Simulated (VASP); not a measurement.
Set up this calculation in VASP 6.6.1, as the native input.

```
Task                            : G0W0 quasiparticle levels
Functional                      : PBE
Potentials or basis             : VASP PAW PBE potentials, release 64 (Si_GW)
Cutoff                          : 500 eV
k mesh                          : 2 × 2 × 2
Occupations                     : gaussian, width 0.01 eV
Spin                            : no spin polarisation
Dipole correction               : no
GW scheme                       : G0W0
GW iterations                   : 1
Cutoff of the response function : 113.3
Frequency points                : 48
Empty bands                     : 198
Further INCAR settings          : ALGO = EVGW0; EDIFF = 1e-08; NBANDS = 202
```

The system is Si.

```
Si
1.0
     0.00000    2.71550    2.71550
     2.71550    0.00000    2.71550
     2.71550    2.71550    0.00000
Si
2
Direct
  0.00000 0.00000 0.00000
  0.25000 0.25000 0.25000
```

These files were run (other wordings do the same):

POSCAR

```
Si
1.0
    0.0000000000      2.7155000000      2.7155000000
    2.7155000000      0.0000000000      2.7155000000
    2.7155000000      2.7155000000      0.0000000000
Si
2
Direct
    0.0000000000      0.0000000000      0.0000000000
    0.2500000000      0.2500000000      0.2500000000
```

INCAR.step1

```
ALGO = Normal ; EDIFF = 1E-8
ENCUT = 500 ; GGA = PE
ISMEAR = 0 ; LASPH = True
LCHARG = False ; LREAL = False
LWAVE = True ; NELM = 80
PREC = Accurate ; SIGMA = 0.01
```

INCAR.step2

```
ALGO = Exact ; EDIFF = 1E-8
ENCUT = 500 ; GGA = PE
ISMEAR = 0 ; ISTART = 1
LASPH = True ; LCHARG = False
LOPTICS = True ; LREAL = False
LWAVE = True ; NBANDS = 202
NELM = 1 ; PREC = Accurate
SIGMA = 0.01
```

INCAR.step3

```
ALGO = EVGW0 ; EDIFF = 1E-8
ENCUT = 500 ; ENCUTGW = 113.3
GGA = PE ; ISMEAR = 0
ISTART = 1 ; LASPH = True
LCHARG = False ; LREAL = False
LWAVE = False ; NBANDS = 202
NBANDSGW = 12 ; NELMGW = 1
NOMEGA = 48 ; PREC = Accurate
PRECFOCK = Fast ; SIGMA = 0.01
```

KPOINTS

```
k-points
0
Gamma
  2 2 2
```

Potentials or basis: VASP PAW PBE potentials, release 64 (Si_GW).

The run is started by

```bash
$ cat potpaw_PBE.64/Si_GW/POTCAR > POTCAR
$ cp INCAR.step1 INCAR
$ mpirun -np 1 vasp_std > vasp.out
$ cp INCAR.step2 INCAR
$ mpirun -np 1 vasp_std > vasp.out
$ cp INCAR.step3 INCAR
$ mpirun -np 1 vasp_std > vasp.out
```

It gave:

The band gap on the k mesh, mean-field level is 0.60 eV, indirect (least direct gap 2.44 eV), the quasiparticle gap is 1.08 eV and the least direct quasiparticle gap is 3.13 eV.

Caveat: the k points lie up to 1.00 Å⁻¹ apart; screening cutoff and mesh are small and nothing is extrapolated, so the quasiparticle values aren't converged.

Wall time 25 s on 1 thread of Intel Xeon 6975P-C, with other jobs on the host, peak memory 0.25 GiB.

A closer look at the VASP input:

There is a warning in the output of the VASP run above:

```
Automatic setting of frequency mesh for GW failed. Frequency mesh
properly not suitable for determining QP energies. Consider
increasing number of kpoints.
```

The frequency grid, with NOMEGA = 48 and OMEGAMAX left to VASP, is too coarse for a Kohn–Sham gap of 0.60 eV. The warning speaks of k-points, but it appears when OMEGAMAX/NOMEGA is more than about half the Kohn–Sham gap, and a denser frequency grid ends it on the same k mesh.

The run was repeated with these lines in the INCAR, and nothing else changed:

```
NOMEGA = 112
OMEGAMAX = 30
```

The warning no longer appears. A third run, with NOMEGA = 208, tests whether that is enough.

|  | first run | second run | third run |
| --- | --- | --- | --- |
| quasiparticle gap (eV) | 1.08 | 1.08 | 1.02 |
| least direct quasiparticle gap (eV) | 3.13 | 3.15 | 3.08 |

The gap is not yet settled: the two finer grids differ by 0.06 eV. VASP's default broadening (CSHIFT) shrinks with the grid's spacing, so finer grids also sharpen the poles, and the three values, 1.02 to 1.08 eV, show the uncertainty from this source. The k mesh, the bands and the response cutoff are unchanged, so this says nothing about their convergence.

All runs used VASP 6.6.1, the later ones in a build with local bug fixes that don't change this comparison. The second took 16 s on one core of an Intel Xeon 6975P-C, on a shared host.
